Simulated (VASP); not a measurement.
Set up this calculation in VASP 6.6.1, as the native input.

```yaml
Task: relaxation of cell and atoms
Functional: PBE
Potentials_or_basis: VASP PAW PBE potentials, release 64 (Sb, S)
Cutoff: 600 eV
k_mesh: 4 × 4 × 4
Occupations: gaussian, width 0.1 eV
Spin: no spin polarisation
Dipole_correction: no
Further_INCAR_settings: ALGO = Normal; EDIFF = 1e-06; IBRION = 2; EDIFFG = -0.04; NSW = 90; ISIF = 3
```

The structure of SbS3 lies in POSCAR:

```
SbS3
1.0
   -2.9501677400      2.9501677400      2.9501677400
    2.9501677400     -2.9501677400      2.9501677400
    2.9501677400      2.9501677400     -2.9501677400
Sb S
1 3
Direct
    0.0000000000      0.0000000000      0.0000000000
    0.0000000000      0.5000000000      0.5000000000
    0.5000000000      0.0000000000      0.5000000000
    0.5000000000      0.5000000000      0.0000000000
```

The input as run:

INCAR

```
SYSTEM = SbS3
  ALGO = Normal
  EDIFF = 1E-6
  EDIFFG = -0.04
  ENCUT = 600
  GGA = PE
  IBRION = 2
  ISIF = 3
  ISMEAR = 0
  LASPH = .True.
  LCHARG = .False.
  LREAL = .False.
  LWAVE = .False.
  NELM = 60
  NSW = 90
  PREC = Accurate
  SIGMA = 0.1
```

KPOINTS

```
k-points
0
Gamma
  4 4 4
  0 0 0
```

Potentials or basis: VASP PAW PBE potentials, release 64 (Sb, S).

Command:

```sh
$ cat potpaw_PBE.64/Sb/POTCAR potpaw_PBE.64/S/POTCAR > POTCAR
$ mpirun -np 1 vasp_std > vasp.out
```

Results of the run:

```yaml
Relaxed_volume: 21.13 Å³/atom
Relaxed_cell: a = 4.788 Å, b = 4.788 Å, c = 4.788 Å, α = 109.47°, β = 109.47°, γ = 109.47°
Space_group_after_relaxing_to_0.05_Å: Im-3m (No. 229)
Energy_gained_by_relaxing: 146.8 meV/atom
Ionic_steps: 3
Pressure_after_relaxing: 0.0 GPa
```

Caveat: the k points lie up to 0.40 Å⁻¹ apart in the final cell; the volume moved by over 15 % at a fixed basis, so the end points are rough.

Wall time 60 s on 1 thread of AMD EPYC 7R13 Processor (Zen 3), on a shared host, peak memory 0.22 GiB.

Refining the calculation:

There is a warning in the output of the VASP run above:

```
Your highest band is occupied at some k-points! Unless you are
performing a calculation for an insulator or semiconductor, without
unoccupied bands, you have included TOO FEW BANDS!! Please increase
the parameter NBANDS in file INCAR to ensure that the highest band
is unoccupied at all k-points. It is always recommended to include
a few unoccupied bands to accelerate the convergence of
molecular-dynamics runs (even for insulators or semiconductors),
since the presence of unoccupied bands improves wavefunction
prediction and helps to suppress 'band-crossings'.
```

With 15 bands the highest one wasn't always empty. A run without an empty band can't tell whether further states should be occupied, and if they should, its results are off.

The run was repeated with this line in the INCAR, and nothing else changed:

```
NBANDS = 21
```

The warning no longer appears.

|  | first run | second run |
| --- | --- | --- |
| relaxed volume per atom (Å³) | 21.13 | 21.17 |
| relaxed length of the first cell vector (Å) | 4.788 | 4.792 |

Here the values hardly move, which could only be known by checking.

Both runs used VASP 6.6.1, the later one in a build with local bug fixes. The second took 32 s on one core of an Intel Xeon 6975P-C, on a shared host.
